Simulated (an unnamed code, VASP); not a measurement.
# Ta2O5: VASP beside the unnamed code, part 2 of 2

Aim: how closely do two programs agree when they are given the same cell, functional and k mesh? The cell is taken from a series of runs on this material, whose earlier steps may have relaxed, scaled, displaced or heated it; both programs get it as it stands.

VASP 6.6.1 and the unnamed code.

So far: The structure; the unnamed code: G0W0 gap, LDA.

## Step 3: VASP: G0W0 gap, LDA

Level of this step: G0W0 on LDA; plane waves and PAW (Ta_sv_GW, O_GW) (VASP).

The same cell, functional (in two slightly different forms) and mesh now go to VASP, with its own data sets.

Lines of VASP's logs that name or quote its potential files are left out.

The run reads the wave functions of an earlier VASP run, which isn't shown here.

INCAR

```
SYSTEM = Ta2O5
PREC = Accurate
ENCUT = 440
ISMEAR = 0
SIGMA = 0.01
LREAL = .FALSE.
GGA = CA
NBANDS = 392
LASPH = .TRUE.
ALGO = EVGW0
NELMGW = 1
ENCUTGW = 140
NOMEGA = 64
PRECFOCK = Fast
NBANDSGW = 40
LWAVE = .FALSE.
LCHARG = .FALSE.
```

POSCAR

```
Ta2O5
1.0
    3.8414080139      0.0000000000      0.0000000000
    0.0000000000      3.8627157500      0.0000000000
   -1.8189421445      0.0000000000      6.5942490143
Ta O
2 5
Direct
    0.6475155983      0.0000000000      0.7907042773
    0.3524844017      0.0000000000      0.2092957227
    0.6591057249      0.5000000000      0.7972188220
    0.3408942751      0.5000000000      0.2027811780
    0.1897444523      0.0000000000      0.8725325436
    0.8102555477      0.0000000000      0.1274674564
    0.5000000000      0.0000000000      0.5000000000
```

KPOINTS

```
Automatic mesh
0
Gamma
4 4 2
0 0 0
```

PAW data sets: Ta_sv_GW and O_GW (LDA family, release 64).

Run with:

```bash
> mpirun -np 8 vasp_std
```

Numbers of over 12 decimals in the logs are rounded to 6 here.

What it wrote:

```text
[banner, memory and clock lines left out]
running    8 mpi-ranks, on    1 nodes
 distrk:  each k-point on    8 cores,    1 groups
 distr:  one band on    1 cores,    8 groups

 POSCAR found type information on POSCAR TaO
 POSCAR found :  2 types and       7 ions
|                                                                             |
|           W    W    AA    RRRRR   N    N  II  N    N   GGGG   !!!           |
|           W    W   A  A   R    R  NN   N  II  NN   N  G    G  !!!           |
|           W    W  A    A  R    R  N N  N  II  N N  N  G       !!!           |
|           W WW W  AAAAAA  RRRRR   N  N N  II  N  N N  G  GGG   !            |
|           WW  WW  A    A  R   R   N   NN  II  N   NN  G    G                |
|           W    W  A    A  R    R  N    N  II  N    N   GGGG   !!!           |
|                                                                             |
|     For optimal performance we recommend to set                             |
|       NCORE = 2 up to number-of-cores-per-socket                            |
|     NCORE specifies how many cores store one orbital (NPAR=cpu/NCORE).      |
|     This setting can greatly improve the performance of VASP for DFT.       |
|     The default, NCORE=1 might be grossly inefficient on modern             |
|     multi-core architectures or massively parallel machines. Do your [...]  |
|     Unfortunately you need to use the default for GW and RPA                |
|     calculations (for HF NCORE is supported but not extensively tested      |
|     yet).                                                                   |
|                                                                             |

|                                                                             |
|           W    W    AA    RRRRR   N    N  II  N    N   GGGG   !!!           |
|           W    W   A  A   R    R  NN   N  II  NN   N  G    G  !!!           |
|           W    W  A    A  R    R  N N  N  II  N N  N  G       !!!           |
|           W WW W  AAAAAA  RRRRR   N  N N  II  N  N N  G  GGG   !            |
|           WW  WW  A    A  R   R   N   NN  II  N   NN  G    G                |
|           W    W  A    A  R    R  N    N  II  N    N   GGGG   !!!           |
|                                                                             |
|     The default for ENCUTGWSOFT is different in this version of VASP.       |
|     please manually set ENCUTGWSOFT =140 in the INCAR file.                 |
|                                                                             |

 LDA part: xc-table for (Slater(with rela. corr.)+CA(PZ))
 , standard interpolation
 found WAVECAR, reading the header
 POSCAR, INCAR and KPOINTS ok, starting setup
 FFT: planning ... GRIDC
 FFT: planning ... GRID_SOFT
 FFT: planning ... GRID
 reading WAVECAR
 the WAVECAR file was read successfully
 initial charge from wavefunction

 The Fermi energy was updated, please check that it is located mid-gap
 values below the HOMO (VB) or above the LUMO (CB) will cause erroneous energies
 E-fermi :   3.5041

 calculate exact exchange contribution
 the WAVEDER file was read successfully
energies w=
    0.000    0.000    0.887    0.000    1.772    0.000    2.653    0.000
    3.529    0.000    4.398    0.000    5.258    0.000    6.108    0.000
    6.948    0.000    7.777    0.000    8.595    0.000    9.402    0.000
   10.198    0.000   10.983    0.000   11.758    0.000   12.525    0.000
   13.283    0.000   14.034    0.000   14.780    0.000   15.520    0.000
   16.258    0.000   16.993    0.000   17.729    0.000   18.465    0.000
   19.205    0.000   19.949    0.000   20.701    0.000   21.461    0.000
   22.231    0.000   23.016    0.000   23.815    0.000   24.634    0.000
   25.474    0.000   26.338    0.000   27.231    0.000   28.156    0.000
   29.118    0.000   30.123    0.000   31.175    0.000   32.281    0.000
   33.449    0.000   34.687    0.000   36.007    0.000   37.418    0.000
   38.936    0.000   40.576    0.000   42.359    0.000   44.308    0.000
   46.453    0.000   48.828    0.000   51.478    0.000   54.458    0.000
   57.841    0.000   61.717    0.000   66.208    0.000   71.476    0.000
   77.746    0.000   85.335    0.000   94.708    0.000  106.572    0.000
  122.060    0.000  143.106    0.000  173.313    0.000  220.234    0.000
 responsefunction array rank=     384
 LDA part: xc-table for (Slater(with rela. corr.)+CA(PZ))
 , standard interpolation

 allocating   8 responsefunctions rank=   384
 shmem allocating  64 responsefunctions rank=   384
 response function shared by NCSHMEM nodes    1
 Doing            8  frequencies on each core in blocks of           64
NQ=   1    0.0000    0.0000    0.0000,
|.........|.........|.........|.........|.........|.........|.........|.........
 performed       1216000 updates of chi_q(r,r)
 total number of BLAS operations       1383.50 Gflops
NQ=   2    0.2500    0.0000    0.0000,
|.........|.........|.........|.........|.........|.........|.........|.........
 performed       2746000 updates of chi_q(r,r)
 total number of BLAS operations       3005.65 Gflops
NQ=   3    0.5000    0.0000    0.0000,
|.........|.........|.........|.........|.........|.........|.........|.........
 performed       3962000 updates of chi_q(r,r)
 total number of BLAS operations       4352.70 Gflops
NQ=   4    0.0000    0.2500    0.0000,
|.........|.........|.........|.........|.........|.........|.........|.........
 performed       5492000 updates of chi_q(r,r)
 total number of BLAS operations       6019.71 Gflops
NQ=   5    0.2500    0.2500    0.0000,
|.........|.........|.........|.........|.........|.........|.........|.........
 performed       7147000 updates of chi_q(r,r)
 total number of BLAS operations       7813.60 Gflops
NQ=   6    0.5000    0.2500    0.0000,
|.........|.........|.........|.........|.........|.........|.........|.........
 performed       8677000 updates of chi_q(r,r)
 total number of BLAS operations       9417.96 Gflops
NQ=   7    0.0000    0.5000    0.0000,
|.........|.........|.........|.........|.........|.........|.........|.........
 performed       9893000 updates of chi_q(r,r)
 total number of BLAS operations      10794.13 Gflops
NQ=   8    0.2500    0.5000    0.0000,
|.........|.........|.........|.........|.........|.........|.........|.........
 performed      11423000 updates of chi_q(r,r)
 total number of BLAS operations      12452.12 Gflops
NQ=   9    0.5000    0.5000    0.0000,
|.........|.........|.........|.........|.........|.........|.........|.........
 performed      12639000 updates of chi_q(r,r)
 total number of BLAS operations      13770.36 Gflops
NQ=  10    0.0000    0.0000    0.5000,
|.........|.........|.........|.........|.........|.........|.........|.........
 performed      13855000 updates of chi_q(r,r)
 total number of BLAS operations      15146.53 Gflops
NQ=  11    0.2500    0.0000    0.5000,
|.........|.........|.........|.........|.........|.........|.........|.........
 performed      15385000 updates of chi_q(r,r)
 total number of BLAS operations      16822.59 Gflops
NQ=  12    0.5000    0.0000    0.5000,
|.........|.........|.........|.........|.........|.........|.........|.........
 performed      16601000 updates of chi_q(r,r)
 total number of BLAS operations      18155.20 Gflops
NQ=  13    0.0000    0.2500    0.5000,
|.........|.........|.........|.........|.........|.........|.........|.........
 performed      18131000 updates of chi_q(r,r)
 total number of BLAS operations      19759.56 Gflops
NQ=  14    0.2500    0.2500    0.5000,
|.........|.........|.........|.........|.........|.........|.........|.........
 performed      19786000 updates of chi_q(r,r)
 total number of BLAS operations      21514.67 Gflops
NQ=  15    0.5000    0.2500    0.5000,
|.........|.........|.........|.........|.........|.........|.........|.........
 performed      21316000 updates of chi_q(r,r)
 total number of BLAS operations      23119.03 Gflops
NQ=  16    0.0000    0.5000    0.5000,
|.........|.........|.........|.........|.........|.........|.........|.........
 performed      22532000 updates of chi_q(r,r)
 total number of BLAS operations      24466.08 Gflops
NQ=  17    0.2500    0.5000    0.5000,
|.........|.........|.........|.........|.........|.........|.........|.........
 performed      24062000 updates of chi_q(r,r)
 total number of BLAS operations      26088.22 Gflops
NQ=  18    0.5000    0.5000    0.5000,
|.........|.........|.........|.........|.........|.........|.........|.........
 performed      25278000 updates of chi_q(r,r)
 total number of BLAS operations      27406.46 Gflops
 resolving degeneracies of screened two electron integrals

 calculate QP shifts <psi_nk| G(iteration)W_0 |psi_nk>: iteration 1
 entering main loop
```

From OUTCAR (step 3):

```text
ion  position               nearest neighbor table
   1  0.648  0.000  0.791-   7 1.92   3 1.93   3 1.93   5 1.98   5 2.01   6 2.22
   2  0.352  0.000  0.209-   7 1.92   4 1.93   4 1.93   6 1.98   6 2.01   5 2.22
   3  0.659  0.500  0.797-   1 1.93   1 1.93
   4  0.341  0.500  0.203-   2 1.93   2 1.93
   5  0.190  0.000  0.873-   1 1.98   1 2.01   2 2.22
   6  0.810  0.000  0.127-   2 1.98   2 2.01   1 2.22
   7  0.500  0.000  0.500-   2 1.92   1 1.92

  LATTYP: Found a simple monoclinic cell.
 ALAT       =     3.8414080139
 B/A-ratio  =     1.0055468557
 C/A-ratio  =     1.7807316514
 COS(beta)  =    -0.2659071219

 Subroutine GETGRP returns: Found  4 space group operations
 (whereof  4 operations were pure point group operations)

The static configuration has the point symmetry C_2h.

 Found     18 irreducible k-points:

   k-points           NKPTS =     18   k-points in BZ     NKDIM =     32   number of bands    NBANDS=    392

   dimension x,y,z NGX =    28 NGY =   28 NGZ =   48
   dimension x,y,z NGXF=    56 NGYF=   56 NGZF=   96

   ENCUT  =  440.0 eV  32.34 Ry    5.69 a.u.   6.57  6.61 11.70*2*pi/ulx,y,z

   NELECT =      56.0000    total number of electrons

  energy-cutoff  :      440.00
  volume of cell :       97.85
      direct lattice vectors                 reciprocal lattice vectors
     3.841408014  0.000000000  0.000000000     0.260321215  0.000000000  0.071806392
     0.000000000  3.862715750  0.000000000     0.000000000  0.258885216  0.000000000
    -1.818942145  0.000000000  6.594249014     0.000000000  0.000000000  0.151647291

 k-points in reciprocal lattice and weights: Automatic mesh
   0.00000000  0.00000000  0.00000000       0.031
   0.25000000  0.00000000  0.00000000       0.062
   0.50000000  0.00000000  0.00000000       0.031
   0.00000000  0.25000000  0.00000000       0.062
   0.25000000  0.25000000  0.00000000       0.125
   0.50000000  0.25000000  0.00000000       0.062
   0.00000000  0.50000000  0.00000000       0.031
   0.25000000  0.50000000  0.00000000       0.062
   0.50000000  0.50000000  0.00000000       0.031
[...]
0.25000000  0.50000000  0.50000000       0.062
   0.50000000  0.50000000  0.50000000       0.031

 E-fermi :   3.5041

 QP shifts <psi_nk| G(iteration)W_0 |psi_nk>: iteration 1
 for sc-GW calculations column KS-energies equals QP-energies in previous step
 and V_xc(KS)=  KS-energies - (<T + V_ion + V_H > + <T+V_H+V_ion>^1  + <V_x>^1)
 k-point   1 :       0.0000    0.0000    0.0000
  band No.  KS-energies  QP-energies   sigma(KS)   V_xc(KS)     V^pw_x(r,r')   Z            occupation Imag(sigma)
    ...
     25       1.5315       1.0250     -21.0523     -20.3686     -25.5576       0.7408       2.0000       0.3090
     26       1.5823       1.1376     -19.4542     -18.8361     -23.7490       0.7193       2.0000       0.3456
     27       1.8150       1.4214     -20.0495     -19.5072     -24.2516       0.7260       2.0000       0.3185
     28       1.8199       1.3442     -21.3642     -20.7248     -25.7850       0.7438       2.0000       0.2940
     29       4.5886       5.7077     -13.5703     -14.9852      -9.3529       0.7910       0.0000      -0.2271
     30       4.9586       6.1192     -13.7324     -15.2050      -9.3482       0.7881       0.0000      -0.2425
     31       5.0912       6.2697     -13.8239     -15.3231      -9.4207       0.7861       0.0000      -0.2453
     32       6.6982       7.9046     -15.5900     -17.1783     -11.5374       0.7595       0.0000      -0.2783
    ...

 k-point   2 :       0.2500    0.0000    0.0000
  band No.  KS-energies  QP-energies   sigma(KS)   V_xc(KS)     V^pw_x(r,r')   Z            occupation Imag(sigma)
    ...
     25       1.2430       0.6770     -21.2286     -20.4699     -25.6783       0.7461       2.0000       0.3038
     26       1.5050       1.0514     -19.3254     -18.6952     -23.6110       0.7197       2.0000       0.3476
     27       1.5206       1.0183     -21.0989     -20.4265     -25.4134       0.7470       2.0000       0.2942
     28       1.6971       1.2698     -19.7669     -19.1765     -24.0394       0.7238       2.0000       0.3323
     29       4.9208       6.0763     -13.7507     -15.2179      -9.4336       0.7875       0.0000      -0.2379
     30       5.4680       6.7035     -14.0277     -15.6085      -9.4740       0.7816       0.0000      -0.2675
     31       5.6933       6.8555     -14.6211     -16.1167     -10.4983       0.7770       0.0000      -0.2481
     32       5.8844       7.0489     -15.0326     -16.5390     -11.0104       0.7730       0.0000      -0.2504
    ...

 k-point   3 :       0.5000    0.0000    0.0000
  band No.  KS-energies  QP-energies   sigma(KS)   V_xc(KS)     V^pw_x(r,r')   Z            occupation Imag(sigma)
    ...
     25       1.2397       0.6870     -21.1206     -20.3795     -25.5039       0.7457       2.0000       0.3021
     26       1.2920       0.7283     -21.2708     -20.5152     -25.7567       0.7461       2.0000       0.3049
     27       1.4585       0.9952     -19.2483     -18.6034     -23.5892       0.7184       2.0000       0.3562
     28       1.6542       1.2239     -19.7059     -19.1103     -23.9765       0.7223       2.0000       0.3342
     29       4.8250       5.9764     -13.6587     -15.1177      -9.3431       0.7892       0.0000      -0.2358
     30       5.3830       6.6229     -14.0834     -15.6689      -9.6151       0.7820       0.0000      -0.2655
     31       6.3186       7.5224     -15.0188     -16.5843     -10.7945       0.7690       0.0000      -0.2729
     32       6.9444       8.1721     -15.7414     -17.3641     -11.5393       0.7566       0.0000      -0.2975
    ...

 k-point   4 :       0.0000    0.2500    0.0000
  band No.  KS-energies  QP-energies   sigma(KS)   V_xc(KS)     V^pw_x(r,r')   Z            occupation Imag(sigma)
    ...
     25       0.5434       0.0550     -18.4247     -17.7490     -22.6819       0.7228       2.0000       0.3919
     26       0.9612       0.5337     -19.6621     -19.0803     -23.7305       0.7348       2.0000       0.3210
     27       1.0394       0.5644     -19.5769     -18.9229     -24.0861       0.7263       2.0000       0.3602
     28       1.8142       1.3614     -19.8864     -19.2600     -24.3597       0.7228       2.0000       0.3387
     29       6.2216       7.4091     -14.8164     -16.3600     -10.6070       0.7693       0.0000      -0.2704
     30       6.5917       7.8139     -15.2781     -16.8869     -10.9981       0.7597       0.0000      -0.2877
     31       6.6536       7.8889     -15.2245     -16.8474     -10.9001       0.7611       0.0000      -0.2910
     32       6.8709       8.1234     -15.2469     -16.8953     -10.7632       0.7599       0.0000      -0.3184
    ...

[... 4 further parts left out ...]
```

## Step 4: Comparison

Known differences besides the potentials themselves: the two LDA forms differ slightly; fixed occupations in the unnamed code, narrow Gaussian smearing in VASP; the cutoff is 420 eV in the unnamed code and 440 eV in VASP; VASP's log shows a relativistic correction to its local exchange, the unnamed code's none; the unnamed code integrates over frequency by contour deformation, VASP on a grid of NOMEGA points; the unnamed code's G0W0 levels solve the quasiparticle equation, VASP's are linearised. Total energies have different zeros and are not compared.

The two programs side by side:

```
                   quantity  unnamed  VASP  difference
  G0W0 gap on the mesh (eV)    3.53  3.58       -0.05
Kohn-Sham gap under it (eV)    2.12  2.09       +0.02
```

## Step 5: Outcome

```yaml
difference_in_g0w0_gap_on_the_mesh_g0w0_gap_lda: -0.049 eV
```

What this shows: The difference in G0W0 gap on the mesh is -0.049 eV (G0W0 gap, LDA). How closely two codes agree says nothing of how well the functional describes the real material.

## A fault in the set-up: too few frequencies

One setting of VASP's run of step 3 needs a second look, although the log doesn't warn of it: the frequency grid. With NOMEGA = 64 and the range left to VASP, the grid reaches 220 eV, and near 10 eV its points lie 0.80 eV apart. Unless CSHIFT is set, fewer frequencies also mean a wider broadening of the response, and a wide broadening shifts the quasiparticle levels.

The rerun takes more frequencies, sets the end of the grid's dense part (OMEGAMAX), and fixes CSHIFT so that grid and broadening can be tested one at a time. After a fresh ground state and empty bands, the GW step runs with these changes:

```diff
-NOMEGA = 64
+NOMEGA = 384
+MAXMEM = 1400
+OMEGAMAX = 30
+CSHIFT = 0.2
```

MAXMEM only caps each rank's memory. All runs of the test:

| run | NOMEGA | OMEGAMAX (eV) | CSHIFT (eV) | spacing near 10 eV (eV) | gap (eV) |
| --- | --- | --- | --- | --- | --- |
| first run | 64 | default | default | 0.80 | 3.577 |
| the same again | 64 | default | default | 0.80 | 3.577 |
| test | 192 | 30 | 0.4 | 0.30 | 3.454 |
| test | 192 | 30 | 0.2 | 0.30 | 3.438 |
| rerun | 384 | 30 | 0.2 | 0.15 | 3.438 |

Doubling the grid from 192 to 384 points moves the gap by 1 meV. Halving the broadening from 0.4 to 0.2 eV moves it by 16 meV. That leaves about 0.02 eV of doubt from the frequency integration. Differences are taken before rounding. The first run was on 8 MPI ranks of Intel Xeon 6975P-C (Granite Rapids), shared host. The new runs used another build of VASP 6.6.1, on 8 MPI ranks of AMD EPYC (Zen 3) in a virtual machine, shared host.

The quasiparticle gap on this mesh is 3.44 eV, not 3.58 eV: the first grid put it 0.14 eV (4 %) too high. The GW correction to the starting gap is +1.35 eV in place of +1.49 eV. The smallest direct gap goes from 4.29 to 4.15 eV. Any other number that rests on VASP's first quasiparticle levels is still that of the coarse grid. Convergence in the bands, the response cutoff and the k mesh is a separate matter, which this test doesn't settle.

Beside the unnamed code, whose run is unchanged:

| quantity (eV) | unnamed code | VASP, first | VASP, rerun | difference, first | difference, rerun |
| --- | --- | --- | --- | --- | --- |
| G0W0 gap | 3.53 | 3.58 | 3.44 | -0.05 | +0.09 |

The two programs' G0W0 gaps were 0.05 eV apart, and now are 0.09 eV apart. The difference has changed sign.

[Lines on the potential files, build, host, timing and source positions are cut from VASP's logs without a mark.]

[Logs are printed without paths, hosts, clocks, repeated set-up lines and the standing remarks that a program may print on its own settings, such as how far it seeks lower states.]

[Hosts, paths, dates, database ids (printed as entryN), source tags and the programs' standing remarks are cut or masked in the printed files.]
